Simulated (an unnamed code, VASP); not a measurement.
**PtS2 in two plane-wave programs**

One calculation is typed for both programs; each brings its own data sets. How far apart do they land? The cell is taken from a series of runs on this material, whose earlier steps may have relaxed, scaled, displaced or heated it; both programs get it as it stands.

Program: the unnamed code. Level of theory: plane waves, with VASP 6.6.1 beside it; G0W0 gap at PBEsol. Results are calculated unless marked as measured.

**1. Set-up**

The cell holds 3 atoms: 1 Pt and 2 S. Cell: a = 3.538 Å, b = 3.538 Å, c = 28.100 Å, α = 90.0°, β = 90.0°, γ = 120.0°. Vacuum lies along c.

**2. VASP: G0W0 gap, PBEsol**

Quasiparticle shifts depend on high empty states and on the cores, so they are the hardest test of two PAW sets.

Lines of VASP's logs that name or quote its potential files are left out.

The run reads the wave functions of an earlier VASP run, which isn't shown here.

The input, INCAR:

```
SYSTEM = PtS2
PREC = Accurate
ENCUT = 340
ISMEAR = 0
SIGMA = 0.01
LREAL = .FALSE.
GGA = PS
NBANDS = 608
LASPH = .TRUE.
ALGO = EVGW0
NELMGW = 1
ENCUTGW = 90
NOMEGA = 64
PRECFOCK = Fast
NBANDSGW = 24
LWAVE = .FALSE.
LCHARG = .FALSE.
```

The input, POSCAR:

```
PtS2
1.0
    3.5379929514      0.0000000000      0.0000000000
   -1.7689964757      3.0639917743      0.0000000000
    0.0000000000      0.0000000000     28.1000000000
Pt S
1 2
Direct
    0.0000000000      0.0000000000      0.5000000000
    0.3333333333      0.6666666667      0.5432342629
    0.6666666667      0.3333333333      0.4567657371
```

The input, KPOINTS:

```
Automatic mesh
0
Gamma
6 6 1
0 0 0
```

The projector-augmented-wave data sets are Pt_sv_GW and S_GW (PBE family, release 64).

Command:

```
> mpirun -np 8 vasp_std
```

Numbers of over 12 decimals in the logs are rounded to 6 here.

What it wrote:

```text
[banner, memory and clock lines left out]
running    8 mpi-ranks, on    1 nodes
 distrk:  each k-point on    8 cores,    1 groups
 distr:  one band on    1 cores,    8 groups

 POSCAR found type information on POSCAR PtS
 POSCAR found :  2 types and       3 ions
|                                                                             |
|           W    W    AA    RRRRR   N    N  II  N    N   GGGG   !!!           |
|           W    W   A  A   R    R  NN   N  II  NN   N  G    G  !!!           |
|           W    W  A    A  R    R  N N  N  II  N N  N  G       !!!           |
|           W WW W  AAAAAA  RRRRR   N  N N  II  N  N N  G  GGG   !            |
|           WW  WW  A    A  R   R   N   NN  II  N   NN  G    G                |
|           W    W  A    A  R    R  N    N  II  N    N   GGGG   !!!           |
|                                                                             |
|     For optimal performance we recommend to set                             |
|       NCORE = 2 up to number-of-cores-per-socket                            |
|     NCORE specifies how many cores store one orbital (NPAR=cpu/NCORE).      |
|     This setting can greatly improve the performance of VASP for DFT.       |
|     The default, NCORE=1 might be grossly inefficient on modern             |
|     multi-core architectures or massively parallel machines. Do your [...]  |
|     Unfortunately you need to use the default for GW and RPA                |
|     calculations (for HF NCORE is supported but not extensively tested      |
|     yet).                                                                   |
|                                                                             |

|                                                                             |
|               ----> ADVICE to this user running VASP <----                  |
|                                                                             |
|     You enforced a specific xc type in the INCAR file but a different       |
|     [... a line on the potential file left out ...]
|     I HOPE YOU KNOW WHAT YOU ARE DOING!                                     |
|                                                                             |

|                                                                             |
|           W    W    AA    RRRRR   N    N  II  N    N   GGGG   !!!           |
|           W    W   A  A   R    R  NN   N  II  NN   N  G    G  !!!           |
|           W    W  A    A  R    R  N N  N  II  N N  N  G       !!!           |
|           W WW W  AAAAAA  RRRRR   N  N N  II  N  N N  G  GGG   !            |
|           WW  WW  A    A  R   R   N   NN  II  N   NN  G    G                |
|           W    W  A    A  R    R  N    N  II  N    N   GGGG   !!!           |
|                                                                             |
|     The default for ENCUTGWSOFT is different in this version of VASP.       |
|     please manually set ENCUTGWSOFT =90 in the INCAR file.                  |
|                                                                             |

 LDA part: xc-table for (Slater+PW92), standard interpolation
 found WAVECAR, reading the header
 POSCAR, INCAR and KPOINTS ok, starting setup
 FFT: planning ... GRIDC
 FFT: planning ... GRID_SOFT
 FFT: planning ... GRID
 reading WAVECAR
 the WAVECAR file was read successfully
 initial charge from wavefunction

 The Fermi energy was updated, please check that it is located mid-gap
 values below the HOMO (VB) or above the LUMO (CB) will cause erroneous energies
 E-fermi :  -3.1524

 calculate exact exchange contribution
 the WAVEDER file was read successfully
|                                                                             |
|           W    W    AA    RRRRR   N    N  II  N    N   GGGG   !!!           |
|           W    W   A  A   R    R  NN   N  II  NN   N  G    G  !!!           |
|           W    W  A    A  R    R  N N  N  II  N N  N  G       !!!           |
|           W WW W  AAAAAA  RRRRR   N  N N  II  N  N N  G  GGG   !            |
|           WW  WW  A    A  R   R   N   NN  II  N   NN  G    G                |
|           W    W  A    A  R    R  N    N  II  N    N   GGGG   !!!           |
|                                                                             |
|     Automatic setting of frequency mesh for GW failed. Frequency mesh       |
|     properly not suitable for determining QP energies. Consider             |
|     increasing number of kpoints.                                           |
|                                                                             |

energies w=
    0.000    0.000    1.057    0.000    2.112    0.000    3.162    0.000
    4.206    0.000    5.242    0.000    6.267    0.000    7.282    0.000
    8.285    0.000    9.274    0.000   10.251    0.000   11.214    0.000
   12.165    0.000   13.103    0.000   14.030    0.000   14.945    0.000
   15.851    0.000   16.748    0.000   17.638    0.000   18.522    0.000
   19.402    0.000   20.279    0.000   21.155    0.000   22.032    0.000
   22.912    0.000   23.796    0.000   24.688    0.000   25.589    0.000
   26.502    0.000   27.429    0.000   28.374    0.000   29.338    0.000
   30.326    0.000   31.342    0.000   32.388    0.000   33.470    0.000
   34.592    0.000   35.760    0.000   36.981    0.000   38.260    0.000
   39.607    0.000   41.030    0.000   42.540    0.000   44.149    0.000
   45.873    0.000   47.727    0.000   49.732    0.000   51.912    0.000
   54.296    0.000   56.920    0.000   59.827    0.000   63.072    0.000
   66.721    0.000   70.863    0.000   75.609    0.000   81.107    0.000
   87.555    0.000   95.228    0.000  104.512    0.000  115.972    0.000
  130.468    0.000  149.374    0.000  175.037    0.000  211.811    0.000
 responsefunction array rank=     616
 LDA part: xc-table for (Slater+PW92), standard interpolation

 allocating   8 responsefunctions rank=   616
 shmem allocating  64 responsefunctions rank=   616
 response function shared by NCSHMEM nodes    1
 Doing            8  frequencies on each core in blocks of           64
NQ=   1    0.0000    0.0000    0.0000,
|.........|.........|.........|.........|.........|.........|.........|.........
 performed        844000 updates of chi_q(r,r)
 total number of BLAS operations       2344.43 Gflops
NQ=   2    0.1667    0.0000    0.0000,
|.........|.........|.........|.........|.........|.........|.........|.........
 performed       2359000 updates of chi_q(r,r)
 total number of BLAS operations       6637.93 Gflops
NQ=   3    0.3333    0.0000    0.0000,
|.........|.........|.........|.........|.........|.........|.........|.........
 performed       3874000 updates of chi_q(r,r)
 total number of BLAS operations      10845.28 Gflops
NQ=   4    0.5000    0.0000    0.0000,
|.........|.........|.........|.........|.........|.........|.........|.........
 performed       5010000 updates of chi_q(r,r)
 total number of BLAS operations      14228.62 Gflops
NQ=   5    0.1667    0.1667    0.0000,
|.........|.........|.........|.........|.........|.........|.........|.........
 performed       6525000 updates of chi_q(r,r)
 total number of BLAS operations      18407.44 Gflops
NQ=   6    0.3333    0.1667    0.0000,
|.........|.........|.........|.........|.........|.........|.........|.........
 performed       8216000 updates of chi_q(r,r)
 total number of BLAS operations      23100.76 Gflops
NQ=   7    0.3333    0.3333    0.0000,
|.........|.........|.........|.........|.........|.........|.........|.........
 performed       9206000 updates of chi_q(r,r)
 total number of BLAS operations      25868.88 Gflops
 resolving degeneracies of screened two electron integrals

 calculate QP shifts <psi_nk| G(iteration)W_0 |psi_nk>: iteration 1
 entering main loop
```

Hardware: 8 MPI ranks of AMD EPYC 7R13 (Zen 3), shared host.

From OUTCAR (step 2):

```text
ion  position               nearest neighbor table
   1  0.000  0.000  0.500-   2 2.38   3 2.38   2 2.38   3 2.38   3 2.38   2 2.38
   2  0.333  0.667  0.543-   1 2.38   1 2.38   1 2.38
   3  0.667  0.333  0.457-   1 2.38   1 2.38   1 2.38

  LATTYP: Found a hexagonal cell.
 ALAT       =     3.5379929514
 C/A-ratio  =     7.9423561285

 Subroutine GETGRP returns: Found 12 space group operations
 (whereof 12 operations were pure point group operations)

The static configuration has the point symmetry D_3d.

 Found      7 irreducible k-points:

   k-points           NKPTS =      7   k-points in BZ     NKDIM =     36   number of bands    NBANDS=    608

   dimension x,y,z NGX =    24 NGY =   24 NGZ =  180
   dimension x,y,z NGXF=    48 NGYF=   48 NGZF=  360

   ENCUT  =  340.0 eV  24.99 Ry    5.00 a.u.   5.32  5.32 42.25*2*pi/ulx,y,z

   NELECT =      30.0000    total number of electrons

  energy-cutoff  :      340.00
  volume of cell :      304.61
      direct lattice vectors                 reciprocal lattice vectors
     3.537992951  0.000000000  0.000000000     0.282646126  0.163185817  0.000000000
    -1.768996476  3.063991774  0.000000000     0.000000000  0.326371633  0.000000000
     0.000000000  0.000000000 28.100000000     0.000000000  0.000000000  0.035587189

 k-points in reciprocal lattice and weights: Automatic mesh
   0.00000000  0.00000000  0.00000000       0.028
   0.16666667  0.00000000  0.00000000       0.167
   0.33333333  0.00000000  0.00000000       0.167
   0.50000000  0.00000000  0.00000000       0.083
   0.16666667  0.16666667  0.00000000       0.167
   0.33333333  0.16666667  0.00000000       0.333
   0.33333333  0.33333333  0.00000000       0.056

 E-fermi :  -3.1524

 QP shifts <psi_nk| G(iteration)W_0 |psi_nk>: iteration 1
 for sc-GW calculations column KS-energies equals QP-energies in previous step
 and V_xc(KS)=  KS-energies - (<T + V_ion + V_H > + <T+V_H+V_ion>^1  + <V_x>^1)
 k-point   1 :       0.0000    0.0000    0.0000
  band No.  KS-energies  QP-energies   sigma(KS)   V_xc(KS)     V^pw_x(r,r')   Z            occupation Imag(sigma)
    ...
     12      -4.9793      -5.7643     -18.1274     -17.1013     -20.9738       0.7651       2.0000       0.4531
     13      -4.9001      -5.7816     -13.4294     -12.2943     -14.6692       0.7766       2.0000       0.3395
     14      -4.4720      -5.1813     -14.8687     -13.9578     -15.8791       0.7787       2.0000       0.2458
     15      -4.4720      -5.1813     -14.8687     -13.9578     -15.8791       0.7787       2.0000       0.2458
     16      -0.8708       0.3516     -15.0756     -16.6225     -12.5705       0.7902       0.0000      -0.3373
     17      -0.8708       0.3516     -15.0756     -16.6225     -12.5705       0.7902       0.0000      -0.3373
     18       1.3247       1.7725      -4.6817      -5.1908      -2.4343       0.8795       0.0000      -0.2578
     19       1.5158       2.2164      -6.8190      -7.6356      -3.9985       0.8579       0.0000      -0.2844
    ...

 k-point   2 :       0.1667    0.0000    0.0000
  band No.  KS-energies  QP-energies   sigma(KS)   V_xc(KS)     V^pw_x(r,r')   Z            occupation Imag(sigma)
    ...
     12      -5.9592      -6.7352     -17.3631     -16.3546     -20.0335       0.7694       2.0000       0.4769
     13      -4.4588      -5.2830     -13.9589     -12.8947     -15.1187       0.7745       2.0000       0.2899
     14      -4.4112      -5.1127     -15.9787     -15.0771     -17.3838       0.7781       2.0000       0.2656
     15      -4.2157      -4.9541     -17.3353     -16.3828     -19.3986       0.7752       2.0000       0.3170
     16      -2.1237      -1.0403     -14.3921     -15.7551     -12.2278       0.7948       0.0000      -0.2293
     17      -1.2359      -0.0405     -14.7582     -16.2766     -12.2354       0.7873       0.0000      -0.3139
     18       2.0161       2.2453      -3.2463      -3.5012      -1.4582       0.8992       0.0000      -0.2308
     19       2.1741       2.3069      -2.7028      -2.8489      -1.0884       0.9088       0.0000      -0.2112
    ...

 k-point   3 :       0.3333    0.0000    0.0000
  band No.  KS-energies  QP-energies   sigma(KS)   V_xc(KS)     V^pw_x(r,r')   Z            occupation Imag(sigma)
    ...
     12      -6.3812      -7.1624     -18.0535     -17.0358     -21.0954       0.7677       2.0000       0.5166
     13      -5.3892      -6.1165     -17.3169     -16.3725     -19.4951       0.7701       2.0000       0.3810
     14      -5.0942      -5.8242     -17.1412     -16.2014     -19.2358       0.7767       2.0000       0.3396
     15      -4.6306      -5.4210     -16.3442     -15.3188     -18.3208       0.7708       2.0000       0.3450
     16      -1.9959      -0.9138     -14.7654     -16.1326     -12.4975       0.7916       0.0000      -0.2503
     17      -1.2713      -0.0734     -14.7840     -16.3092     -12.1945       0.7855       0.0000      -0.3253
     18       1.4854       2.5801      -9.6140     -10.9345      -6.1396       0.8290       0.0000      -0.3769
     19       3.2070       4.0353      -7.4287      -8.4019      -4.4043       0.8510       0.0000      -0.3755
    ...

 k-point   4 :       0.5000    0.0000    0.0000
  band No.  KS-energies  QP-energies   sigma(KS)   V_xc(KS)     V^pw_x(r,r')   Z            occupation Imag(sigma)
    ...
     12      -6.4067      -7.0996     -20.7270     -19.8135     -24.4871       0.7586       2.0000       0.5474
     13      -6.2981      -7.1688     -14.6406     -13.5286     -16.3679       0.7831       2.0000       0.3797
     14      -5.9323      -6.6596     -18.9210     -17.9718     -21.9768       0.7662       2.0000       0.5014
     15      -5.6189      -6.5349     -14.0105     -12.8264     -15.6907       0.7736       2.0000       0.4020
     16      -1.2806      -0.0739     -15.5600     -17.0931     -12.8927       0.7871       0.0000      -0.3407
     17      -1.1045       0.1102     -14.9738     -16.5211     -12.3504       0.7851       0.0000      -0.3460
     18       1.3382       2.5044     -10.5635     -11.9836      -7.1142       0.8212       0.0000      -0.3781
     19       2.4504       3.4364      -8.6521      -9.8371      -4.9757       0.8321       0.0000      -0.3949
    ...

[... 3 further parts left out ...]
```

**Going back to the frequency grid**

The log of VASP's run of step 2 flags a fault:

```text
 -----------------------------------------------------------------------------
|                                                                             |
|           W    W    AA    RRRRR   N    N  II  N    N   GGGG   !!!           |
|           W    W   A  A   R    R  NN   N  II  NN   N  G    G  !!!           |
|           W    W  A    A  R    R  N N  N  II  N N  N  G       !!!           |
|           W WW W  AAAAAA  RRRRR   N  N N  II  N  N N  G  GGG   !            |
|           WW  WW  A    A  R   R   N   NN  II  N   NN  G    G                |
|           W    W  A    A  R    R  N    N  II  N    N   GGGG   !!!           |
|                                                                             |
|     Automatic setting of frequency mesh for GW failed. Frequency mesh       |
|     properly not suitable for determining QP energies. Consider             |
|     increasing number of kpoints.                                           |
|                                                                             |
 -----------------------------------------------------------------------------
```

NOMEGA = 64 has to cover frequencies up to 212 eV, and near 10 eV its points are 0.98 eV apart. Its first step, 1.06 eV, is too large beside a starting gap of 2.06 eV. The warning suggests more k points, but the grid itself can be refined on the same mesh. Unless CSHIFT is set, fewer frequencies also mean a wider broadening of the response, and a wide broadening shifts the quasiparticle levels.

The rerun takes more frequencies, sets the end of the grid's dense part (OMEGAMAX), and fixes CSHIFT so that grid and broadening can be tested one at a time. After a fresh ground state and empty bands, the GW step runs with these changes:

```diff
-NOMEGA = 64
+NOMEGA = 384
+MAXMEM = 1400
+OMEGAMAX = 30
+CSHIFT = 0.2
```

MAXMEM only caps each rank's memory. Started by `mpirun -np 32 vasp_std`, it gives these band edges in OUTCAR:

```text
 k-point   5 :       0.1667    0.1667    0.0000
  band No.  KS-energies  QP-energies   sigma(KS)   V_xc(KS)     V^pw_x(r,r')   Z            occupation Imag(sigma)
    ...
     15      -4.1812      -4.7223     -15.6070     -14.8765     -17.4090       0.7407       2.0000       0.0353
    ...
 k-point   2 :       0.1667    0.0000    0.0000
  band No.  KS-energies  QP-energies   sigma(KS)   V_xc(KS)     V^pw_x(r,r')   Z            occupation Imag(sigma)
    ...
     16      -2.1237      -1.2665     -14.6220     -15.7551     -12.2278       0.7565       0.0000      -0.0363
```

One finer run alone wouldn't show convergence, so it is part of a series:

| run | NOMEGA | OMEGAMAX (eV) | CSHIFT (eV) | spacing near 10 eV (eV) | grid warning | gap (eV) |
| --- | --- | --- | --- | --- | --- | --- |
| first run | 64 | default | default | 0.98 | yes | 3.895 |
| the same again | 64 | default | default | 0.98 | yes | 3.895 |
| test | 192 | 30 | 0.4 | 0.30 | no | 3.482 |
| test | 192 | 30 | 0.2 | 0.30 | no | 3.450 |
| rerun | 384 | 30 | 0.2 | 0.15 | no | 3.456 |

Doubling the grid from 192 to 384 points moves the gap by 6 meV, and the warning is gone. Halving the broadening from 0.4 to 0.2 eV moves it by 33 meV. The rerun is thus converged in the frequency integration to about 0.03 eV. Differences are taken before rounding. The first run was on 8 MPI ranks of AMD EPYC 7R13 (Zen 3), shared host. The new runs used another build of VASP 6.6.1, on 32 MPI ranks of AMD EPYC (Zen 3) in a virtual machine, shared host.

The quasiparticle gap on this mesh is 3.46 eV, not 3.90 eV: the first grid put it 0.44 eV (13 %) too high. The smallest direct gap goes from 3.91 to 3.46 eV. Anything else that rests on VASP's first quasiparticle levels still carries the first grid's error. Convergence in the bands, the response cutoff and the k mesh is a separate matter, which this test doesn't settle.

(Continued in part 2 of 2.)

[Lines on the potential files, build, host, timing and source positions are cut from VASP's logs without a mark.]

[Logs are printed without paths, hosts, clocks, repeated set-up lines and the standing remarks that a program may print on its own settings, such as how far it seeks lower states.]

[Hosts, paths, dates, database ids (printed as entryN), source tags and the programs' standing remarks are cut or masked in the printed files.]
